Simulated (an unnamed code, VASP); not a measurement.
**Cross-check of MoSe2 between VASP and the unnamed code**

Aim: how closely do two programs agree when they are given the same cell, functional and k mesh? The cell is taken from a series of runs on this material, whose earlier steps may have relaxed, scaled, displaced or heated it; both programs get it as it stands.

Main program and level: unnamed code; plane waves, with VASP 6.6.1 beside it; PBEsol.

## (1) Starting point

The cell holds 3 atoms: 1 Mo and 2 Se. Its edges and angles: a = 3.153 Å, b = 3.153 Å, c = 29.927 Å, α = 90.0°, β = 90.0°, γ = 120.0°. Vacuum lies along c.

## (2) the unnamed code: zone-centre phonons, PBEsol

The unnamed code runs on its PAW soft_1 files.

Second derivatives magnify differences that forces hide, and they need a tight electronic threshold.

File input.yaml:

```yaml
crystal:
  lattice:
    - [3.1525487677, 0.0, 0.0]
    - [-1.5762743838, 2.7301873195, 0.0]
    - [0.0, 0.0, 29.9272]
  atoms:
    - { symbol: Mo, position: [0.0, 0.0, 0.3341441899] }
    - { symbol: Se, position: [0.3333333333, 0.6666666667, 0.3927405242] }
    - { symbol: Se, position: [0.6666666667, 0.3333333333, 0.2755478556] }
  periodic: [true, true, false]
kpoints:
  mp_grid: { grid: [15, 15, 1] }
hamiltonian:
  xc: pbesol
  pseudopotentials: { kind: paw, paw: { folder: soft_1 }, xc_functional: pbe }
scf:
  occupations: { method: methfessel_paxton, width: 0.2 }
output:
  eigenvalues: true
phonons:
  method: dfpt
```

Started as:

```
$ dft run input.yaml --threads 4 --pin off --max-ram 16384MiB --backend cpu --events-out ev --progress --plain --runs-dir out
```

Numbers of over 12 decimals in the logs are rounded to 6 here.

The program printed:

```text
Warning: crystal.symmetry: narrowed to the stabiliser of the run's FFT grids — unitary ops 12 → 6. A phonons.method: dfpt run fills in the rows of the dynamical matrix that it does not solve by its symmetry operations, which is exact only for operations that map its FFT grids onto themselves: filled in by any other, the frequencies could depend on the order in which like atoms are typed, or, by more than the grids' own error, on where the crystal sits among the grids' points. Excluded: 6 operations. The run can therefore solve more perturbations, solve them on more k-points, or both, and cost more. [rest of the remark cut]
Engine: dft, aarch64-unknown-linux-gnu
Pseudopotentials: kind: paw
Pseudopotential: Mo, paw, valence charge 14, recommended cutoff 420 eV (normal), soft_1/Mo.paw
Pseudopotential: Se, paw, valence charge 16, recommended cutoff 420 eV (normal), soft_1/Se.paw
Functional definition: PBEsol
  exchange = pbesol_x
  correlation = pbesol_c
Crystal: 3 atoms, lattice volume = 257.585 Å³
Basis set: ecut = 420 eV, 4961 PW (Γ), exchange–correlation on 48×48×432 points (8 copies of the dense FFT grid, shifted against one another)
Bands: 28, of which v1, the nominal top of the filled ones, is band 23 counted from 1 (22 counted from 0)
Symmetry: 12 space group operations
k-points: 64 of 225 (irreducible under 2 space group operations, time reversal used)
Non-local potential: Mo, projectors of the file, l = 0: 3, l = 1: 2, l = 2: 2, l = 3: 1
Non-local potential: Se, projectors of the file, l = 0: 2, l = 1: 2, l = 2: 3, l = 3: 1
PAW form: soft (Blöchl's): semilocal exchange-correlation on the pseudo side does not see the compensation charge
PAW frozen core: Mo, regenerated for the run's functional, and the local potential with it (the file was generated under x = pbe(κ = 0.804, μ = 0.219515), c = pbe(β = 0.066725))
PAW frozen core: Se, regenerated for the run's functional, and the local potential with it (the file was generated under x = pbe(κ = 0.804, μ = 0.219515), c = pbe(β = 0.066725))
PAW one-centre angular grid: Mo, 590 points (default); XC on 64 Gauss nodes
PAW one-centre angular grid: Se, 590 points (default); XC on 64 Gauss nodes
Initial density: superposition of atomic densities (neutral atoms: chi_scale 0, normalization atom)
Initial wavefunctions: pseudopotential atomic-orbital guess
Functional: x = pbesol(κ = 0.804, μ = 0.123457), c = pbesol(β = 0.046)
SCF iter   1: F=—  HF=-15748.275931 eV  |F-HF|=—  |Δ(HF+E_count)|=         —  Δρ=3.18e-2  dr2=3.69e0  ethr=3.10e-3  ⟨swp⟩=13.2  Hψ=12217  notcnv=0
preconditioner: auto → LDOS  [insulator: Δε(μ)=0.160 eV  Ē_g=9.085 eV  σ=0.200 eV  W_gap=0.61  n_scr=18 (ndim 8)  ℏωp=9.8 eV  f_vac=0.751  D(μ)=0.84/eV (n_scr^D=6)  ε∞_Penn≈2.2  β→1.0]
SCF iter   2: F=—  HF=-15748.278601 eV  |F-HF|=—  |Δ(HF+E_count)|=   2.67e-3  S|Δr|=    0.00e0  Δρ=3.56e-2  dr2=5.46e0  ethr=3.10e-3  ⟨swp⟩=4.0  Hψ=5077  notcnv=0  defer=14
SCF iter   3: F=—  HF=-15747.337928 eV  |F-HF|=—  |Δ(HF+E_count)|=   9.41e-1  S|Δr|=    0.00e0  Δρ=5.48e-3  dr2=2.29e-1  ethr=3.10e-3  ⟨swp⟩=3.7  Hψ=4944  notcnv=0  defer=11
SCF iter   4: F=—  HF=-15747.313072 eV  |F-HF|=—  |Δ(HF+E_count)|=   2.49e-2  S|Δr|=    0.00e0  Δρ=1.29e-3  dr2=1.10e-2  ethr=4.97e-4  ⟨swp⟩=2.5  Hψ=2884  notcnv=0  defer=10
SCF iter   5: F=—  HF=-15747.309805 eV  |F-HF|=—  |Δ(HF+E_count)|=   3.27e-3  S|Δr|=    0.00e0  Δρ=3.22e-4  dr2=1.55e-4  ethr=2.39e-5  ⟨swp⟩=3.9  Hψ=3383  notcnv=0  defer=10
SCF iter   6: F=—  HF=-15747.309924 eV  |F-HF|=—  |Δ(HF+E_count)|=   1.18e-4  S|Δr|=    0.00e0  Δρ=7.44e-5  dr2=1.62e-5  ethr=3.37e-7  ⟨swp⟩=3.8  Hψ=4202  notcnv=0  defer=10
SCF iter   7: F=—  HF=-15747.309926 eV  |F-HF|=—  |Δ(HF+E_count)|=   2.67e-6  S|Δr|=    0.00e0  Δρ=1.55e-5  dr2=7.62e-7  ethr=3.53e-8  ⟨swp⟩=4.4  Hψ=4627  notcnv=0  defer=10
SCF iter   8: F=—  HF=-15747.309920 eV  |F-HF|=—  |Δ(HF+E_count)|=   6.57e-6  S|Δr|=    0.00e0  Δρ=5.23e-6  dr2=7.36e-8  ethr=1.66e-9  ⟨swp⟩=3.1  Hψ=3762  notcnv=0  defer=10
SCF iter   9: F=—  HF=-15747.309920 eV  |F-HF|=—  |Δ(HF+E_count)|=   2.30e-8  S|Δr|=    0.00e0  Δρ=1.20e-6  dr2=4.68e-9  ethr=1.60e-10  ⟨swp⟩=3.5  Hψ=4038  notcnv=0  defer=10
SCF iter  10: F=—  HF=-15747.309920 eV  |F-HF|=—  |Δ(HF+E_count)|=   1.05e-8  S|Δr|=    0.00e0  Δρ=2.26e-7  dr2=1.59e-10  ethr=1.02e-11  ⟨swp⟩=3.8  Hψ=3963  notcnv=0  defer=10
SCF iter  11: F=-15747.309920 eV  HF=-15747.309920 eV  |F-HF|=3.06e-10  |Δ(HF+E_count)|=   1.13e-9  S|Δr|=    0.00e0  Δρ=3.43e-8  dr2=3.32e-12  ethr=1.00e-12  ⟨swp⟩=15.9  Hψ=17067  notcnv=0
SCF 1 converged in 11 iterations: F = -15747.309920 eV  dr2 = 3.32e-12
  greatest PAW one-centre occupation: 1.000 electrons in one spin orbital (limit 2), on the Se atom at site 2 (counted from 0), in its partial waves of l = 2
DFPT response loops at Γ: preconditioner auto → none (partly filled bands, converged f_vac=0.757); β = 0.50; Broyden in place of MSR1
SCF converged after 11 iterations
Stability not checked: this state was not tested for a lower state beside it, because cold or Methfessel-Paxton smearing, or corrected tetrahedra, fill the levels in a way that the test cannot read (fill_not_monotonic; see scf.lower_state_search)
Free energy (F): -15747.309920 eV
Harris-Foulkes:  -15747.309920 eV  (|F-HF|=3.06e-10)
Internal energy: -15747.314663 eV  (E = F + TS)
E sigma→0 (E₀):  -15747.311106 eV
Entropy (-TS):   0.004743 eV (1.581 meV/atom)
Fermi energy:    -4.608175 eV
Step filling:    the computed levels leave a gap of 0.0000 eV = 0.0 smearing widths at the electron count; against every level under it full and every level over it empty, smearing changes F+E_penalty+E_count by +0.983 meV and its σ→0 estimate by -0.203 meV
--- Per-component energies (eV) ---
  E_band       = -1615.011778
  E_kinetic    = 646.626593
  E_local      = -132762.901269  (includes V_loc(G=0)·N_el)
  E_nonlocal   = -554.310147
  E_hartree    = 65998.288313
  E_xc         = -345.445367
  E_vxc        = -401.299798  (∫ρ·V_xc dr)
  E_paw        = -7327.234897  (= ΣΔE_a)
  E_vpaw       = -539.703022  (= ΣTr[D̂ρ^β])
  E_aug_tail   = -0.000689  (compensation charges beyond the density's cutoff)
  E_ewald      = 58595.436597
  E_core_change = 2.226204  (= ΣΔE_core)
  E_smearing   = 0.004743  (= −TS)
  E_closure    = -0.000000  (closes the sum)
  Σ components = -15747.309920   (vs F -15747.309920, Δ=0.00e0)
--- Band table (eV; the first three rows and the last of 64) ---
  k-point 0: bands = [... 19 lower, -7.4049, -6.2636, -5.1702, -5.1702, -3.4878, -3.4878, -0.9342, -0.9342, ... 1 higher]
  k-point 1: bands = [... 19 lower, -7.2051, -6.2602, -5.3862, -5.3242, -3.7143, -3.3923, -1.3464 (-1.3464°), -1.0037, ... 1 higher]
  k-point 2: bands = [... 19 lower, -7.1018, -6.4454, -5.8665, -5.6238, -4.0319, -3.2545, -2.0684, -1.1361, ... 1 higher]
  k-point 63: bands = [... 19 lower, -8.5663, -8.2648, -7.4496, -4.9119, -4.4118, -2.9172, -2.4474, -0.8697, ... 1 higher]
  ° read free of the cell's end (the report's vacuum.weakly_bound_levels)
--- Phonons (Γ-DFPT): 6 representative perturbations + reference, on 64 of 225 k-points (Σ response iterations 29) ---
  ASR residual: 1.175e-4 → 0.000e0 eV/Å²; symmetrization residual: 2.794e-5 eV/Å²
  The last average, over the group as it would stand without the narrowing to the FFT grids, took up to 4.994e-6 eV/Å² of the zone centre's force constants
  ASR residual per site (eV/Å²): 1.17e-4 4.50e-5 5.38e-5
  Γ frequencies (cm⁻¹): 0.00 0.00 0.00 157.25 157.25 208.43 208.43 229.99 297.68
  non-analytic LO–TO correction: not included (Born effective charges unavailable; polar crystals: no LO–TO splitting at Γ)
```

It took 1.9 min on 4 threads of Arm Neoverse V1, shared host; peak memory 1.7 GiB.

The column dr2 measures how far the density is from self-consistency, as an energy; F and HF (Harris–Foulkes) agree once it is small.

(Continued in part 2 of 2.)

[Lines on the potential files, build, host, timing and source positions are cut from VASP's logs without a mark.]

[Logs are printed without paths, hosts, clocks, repeated set-up lines and the standing remarks that a program may print on its own settings, such as how far it seeks lower states.]

[Hosts, paths, dates, database ids (printed as entryN), source tags and the programs' standing remarks are cut or masked in the printed files.]

[VASP runs that did not converge can be left out without a line of their own.]
